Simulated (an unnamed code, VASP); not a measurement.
## Cross-check of HfTe2 between VASP and the unnamed code

One calculation is typed for both programs; each brings its own data sets. How far apart do they land? The cell is taken from a series of runs on this material, whose earlier steps may have relaxed, scaled, displaced or heated it; both programs get it as it stands.

Method: plane waves, with VASP 6.6.1 beside it; LDA, in the unnamed code.

### Step 1. The starting structure

The cell holds 3 atoms: 1 Hf and 2 Te. Its edges and angles: a = 3.878 Å, b = 3.878 Å, c = 31.000 Å, α = 90.0°, β = 90.0°, γ = 120.0°. Vacuum lies along c.

### Step 2. The unnamed code: zone-centre phonons, LDA

The unnamed code runs on its PAW soft_1 files.

Second derivatives magnify differences that forces hide, and they need a tight electronic threshold.

input.yaml reads:

```yaml
crystal:
  lattice:
    - [3.8779593089, 0.0, 0.0]
    - [-1.9389796545, 3.3584112764, 0.0]
    - [0.0, 0.0, 31.0]
  atoms:
    - { symbol: Hf, position: [0.3333333333, 0.6666666667, 0.3225806452] }
    - { symbol: Te, position: [0.6666666667, 0.3333333333, 0.3809372497] }
    - { symbol: Te, position: [0.6666666667, 0.3333333333, 0.2642240407] }
  periodic: [true, true, false]
kpoints:
  mp_grid: { grid: [12, 12, 1] }
hamiltonian:
  xc: lda
  pseudopotentials: { kind: paw, paw: { folder: soft_1 }, xc_functional: pbe }
scf:
  occupations: { method: fixed }
output:
  eigenvalues: true
phonons:
  method: dfpt
```

Launch:

```sh
> dft run input.yaml --threads 4 --pin off --max-ram 16384MiB --backend cpu --events-out ev --progress --plain --runs-dir out
```

Numbers of over 12 decimals in the logs are rounded to 6 here.

The program printed:

```text
Warning: crystal.symmetry: narrowed to the stabiliser of the run's FFT grids — unitary ops 12 → 6. A phonons.method: dfpt run fills in the rows of the dynamical matrix that it does not solve by its symmetry operations, which is exact only for operations that map its FFT grids onto themselves: filled in by any other, the frequencies could depend on the order in which like atoms are typed, or, by more than the grids' own error, on where the crystal sits among the grids' points. Excluded: 6 operations. The run can therefore solve more perturbations, solve them on more k-points, or both, and cost more. [rest of the remark cut]
Engine: dft, aarch64-unknown-linux-gnu
Pseudopotentials: kind: paw
Pseudopotential: Hf, paw, valence charge 26, recommended cutoff 420 eV (normal), soft_1/Hf.paw
Pseudopotential: Te, paw, valence charge 16, recommended cutoff 420 eV (normal), soft_1/Te.paw
Functional definition: SPW92
  exchange = slater_x
  correlation = pw_c
Crystal: 3 atoms, lattice volume = 403.737 Å³
Basis set: ecut = 420 eV, 7951 PW (Γ), exchange–correlation on 54×54×432 points (8 copies of the dense FFT grid, shifted against one another)
Bands: 35, of which v1, the nominal top of the filled ones, is band 29 counted from 1 (28 counted from 0)
Symmetry: 12 space group operations
k-points: 43 of 144 (irreducible under 2 space group operations, time reversal used)
Non-local potential: Hf, projectors of the file, l = 0: 3, l = 1: 2, l = 2: 2, l = 3: 3
Non-local potential: Te, projectors of the file, l = 0: 2, l = 1: 2, l = 2: 2, l = 3: 1
PAW form: soft (Blöchl's): semilocal exchange-correlation on the pseudo side does not see the compensation charge
PAW frozen core: Hf, regenerated for the run's functional, and the local potential with it (the file was generated under x = pbe(κ = 0.804, μ = 0.219515), c = pbe(β = 0.066725))
PAW frozen core: Te, regenerated for the run's functional, and the local potential with it (the file was generated under x = pbe(κ = 0.804, μ = 0.219515), c = pbe(β = 0.066725))
PAW one-centre angular grid: Hf, 590 points (default); XC on 64 Gauss nodes
PAW one-centre angular grid: Te, 590 points (default); XC on 64 Gauss nodes
Initial density: superposition of atomic densities (neutral atoms: chi_scale 0, normalization atom)
Initial wavefunctions: pseudopotential atomic-orbital guess
Functional: x = slater, c = lda
iter 1 solved again at ethr=2.01e-3 eV; its pass at ethr=3.10e-3 eV (dr2=1.17e0 eV) is discarded
SCF iter   1: F=—  HF=-29134.189884 eV  |F-HF|=—  |Δ(HF+E_count)|=         —  Δρ=1.41e-2  dr2=1.17e0  ethr=2.01e-3  ⟨swp⟩=1.3  Hψ=8515  notcnv=0  defer=136
preconditioner: auto → Resta (q_TF=auto, 1.974 Å⁻¹)  ε∞=1.8  [insulator: Δε(μ)=0.606 eV  Ē_g=11.110 eV  n_scr=60 (ndim 8)  ℏωp=10.1 eV  f_vac=0.751  ε∞_Penn≈1.8  vacuum switching on, ρ_ref=9.0e-3 e/Å³]
SCF iter   2: F=—  HF=-29133.867459 eV  |F-HF|=—  |Δ(HF+E_count)|=   3.22e-1  Δρ=6.34e-3  dr2=2.18e-1  ethr=2.01e-3  ⟨swp⟩=3.9  Hψ=2442  notcnv=0  defer=160
SCF iter   3: F=—  HF=-29133.855379 eV  |F-HF|=—  |Δ(HF+E_count)|=   1.21e-2  Δρ=3.89e-3  dr2=2.06e-1  ethr=3.75e-4  ⟨swp⟩=5.0  Hψ=3509  notcnv=0  defer=169
SCF iter   4: F=—  HF=-29133.823163 eV  |F-HF|=—  |Δ(HF+E_count)|=   3.22e-2  Δρ=1.40e-3  dr2=8.67e-3  ethr=3.56e-4  ⟨swp⟩=4.0  Hψ=2222  notcnv=0  defer=170
SCF iter   5: F=—  HF=-29133.822415 eV  |F-HF|=—  |Δ(HF+E_count)|=   7.48e-4  Δρ=3.92e-4  dr2=3.35e-4  ethr=1.50e-5  ⟨swp⟩=3.7  Hψ=3241  notcnv=0  defer=171
SCF iter   6: F=—  HF=-29133.822419 eV  |F-HF|=—  |Δ(HF+E_count)|=   3.57e-6  Δρ=1.35e-4  dr2=3.80e-5  ethr=5.78e-7  ⟨swp⟩=3.5  Hψ=3408  notcnv=0  defer=171
SCF iter   7: F=—  HF=-29133.822416 eV  |F-HF|=—  |Δ(HF+E_count)|=   3.36e-6  Δρ=6.74e-5  dr2=1.41e-5  ethr=6.55e-8  ⟨swp⟩=3.1  Hψ=3170  notcnv=0  defer=171
SCF iter   8: F=—  HF=-29133.822412 eV  |F-HF|=—  |Δ(HF+E_count)|=   3.47e-6  Δρ=2.06e-5  dr2=1.36e-6  ethr=2.43e-8  ⟨swp⟩=2.9  Hψ=3242  notcnv=0  defer=167
SCF iter   9: F=—  HF=-29133.822489 eV  |F-HF|=—  |Δ(HF+E_count)|=   7.67e-5  Δρ=4.34e-6  dr2=5.47e-8  ethr=2.34e-9  ⟨swp⟩=3.0  Hψ=3346  notcnv=0  defer=164
SCF iter  10: F=—  HF=-29133.822489 eV  |F-HF|=—  |Δ(HF+E_count)|=   9.98e-9  Δρ=1.94e-6  dr2=9.85e-9  ethr=9.43e-11  ⟨swp⟩=3.0  Hψ=2960  notcnv=0  defer=162
SCF iter  11: F=-29133.822489 eV  HF=-29133.822489 eV  |F-HF|=2.91e-11  |Δ(HF+E_count)|=   2.07e-9  Δρ=8.65e-8  dr2=3.48e-11  ethr=1.00e-12  ⟨swp⟩=26.3  Hψ=17707  notcnv=0
SCF 1 converged in 11 iterations: F = -29133.822489 eV  dr2 = 3.48e-11
  greatest PAW one-centre occupation: 0.999 electrons in one spin orbital (limit 2), on the Te atom at site 2 (counted from 0), in its partial waves of l = 2
DFPT response loops at Γ: preconditioner auto → none (the input reference at scf.mixing.eps_inf says where Resta's filter doesn't serve); β = 0.50; Broyden in place of MSR1
SCF converged after 11 iterations
Free energy (F): -29133.822489 eV
Harris-Foulkes:  -29133.822489 eV  (|F-HF|=2.91e-11)
Internal energy: -29133.822489 eV  (E = F + TS)
E sigma→0 (E₀):  -29133.822489 eV
Fermi energy:    -5.763969 eV
--- Per-component energies (eV) ---
  E_band       = -1589.206836
  E_kinetic    = 754.748249
  E_local      = -153161.725764  (includes V_loc(G=0)·N_el)
  E_nonlocal   = 217.881819
  E_hartree    = 75962.516830
  E_xc         = -506.946363
  E_vxc        = -458.399029  (∫ρ·V_xc dr)
  E_paw        = -16494.161202  (= ΣΔE_a)
  E_vpaw       = -866.745829  (= ΣTr[D̂ρ^β])
  E_aug_tail   = 0.000259  (compensation charges beyond the density's cutoff)
  E_ewald      = 64090.049311
  E_core_change = 3.814372  (= ΣΔE_core)
  E_smearing   = -0.000000  (= −TS)
  E_closure    = 0.000000  (closes the sum)
  Σ components = -29133.822489   (vs F -29133.822489, Δ=0.00e0)
--- Band table (eV; the first three rows and the last of 43) ---
  k-point 0: bands = [... 25 lower, -6.7398, -6.4289, -5.7640, -5.7640, -4.2858, -2.3064, -2.3064, -2.1108, ... 2 higher]
  k-point 1: bands = [... 25 lower, -6.6920, -6.5672, -5.9056, -5.8390, -4.3504, -2.4474, -2.3951, -2.2094, ... 2 higher]
  k-point 2: bands = [... 25 lower, -6.9916, -6.5642, -6.2364, -6.0210, -4.6022, -2.6650, -2.5055, -2.4205, ... 2 higher]
  k-point 42: bands = [... 25 lower, -8.3418, -7.7154, -7.5811, -6.2245, -4.8476, -2.8093, -2.4450, -1.9287, ... 2 higher]
--- Phonons (Γ-DFPT): 6 representative perturbations + reference, on 43 of 144 k-points (Σ response iterations 26) ---
  ASR residual: 2.548e-4 → 0.000e0 eV/Å²; symmetrization residual: 1.279e-4 eV/Å²
  The last average, over the group as it would stand without the narrowing to the FFT grids, took up to 3.312e-5 eV/Å² of the zone centre's force constants
  ASR residual per site (eV/Å²): 2.55e-4 1.11e-4 2.07e-4
  Γ frequencies (cm⁻¹): 0.00 0.00 0.00 53.92 53.92 129.89 129.89 158.75 175.50
  non-analytic LO–TO correction: not included (Born effective charges unavailable; polar crystals: no LO–TO splitting at Γ)
```

Wall time 1.9 min (4 threads of Arm Neoverse V2, shared host); peak memory 2 GiB.

The column dr2 measures how far the density is from self-consistency, as an energy; F and HF (Harris–Foulkes) agree once it is small.

[end of part 1 of 2]

[Lines on the potential files, build, host, timing and source positions are cut from VASP's logs without a mark.]

[Logs are printed without paths, hosts, clocks, repeated set-up lines and the standing remarks that a program may print on its own settings, such as how far it seeks lower states.]

[Hosts, paths, dates, database ids (printed as entryN), source tags and the programs' standing remarks are cut or masked in the printed files.]

[VASP runs that did not converge can be left out without a line of their own.]
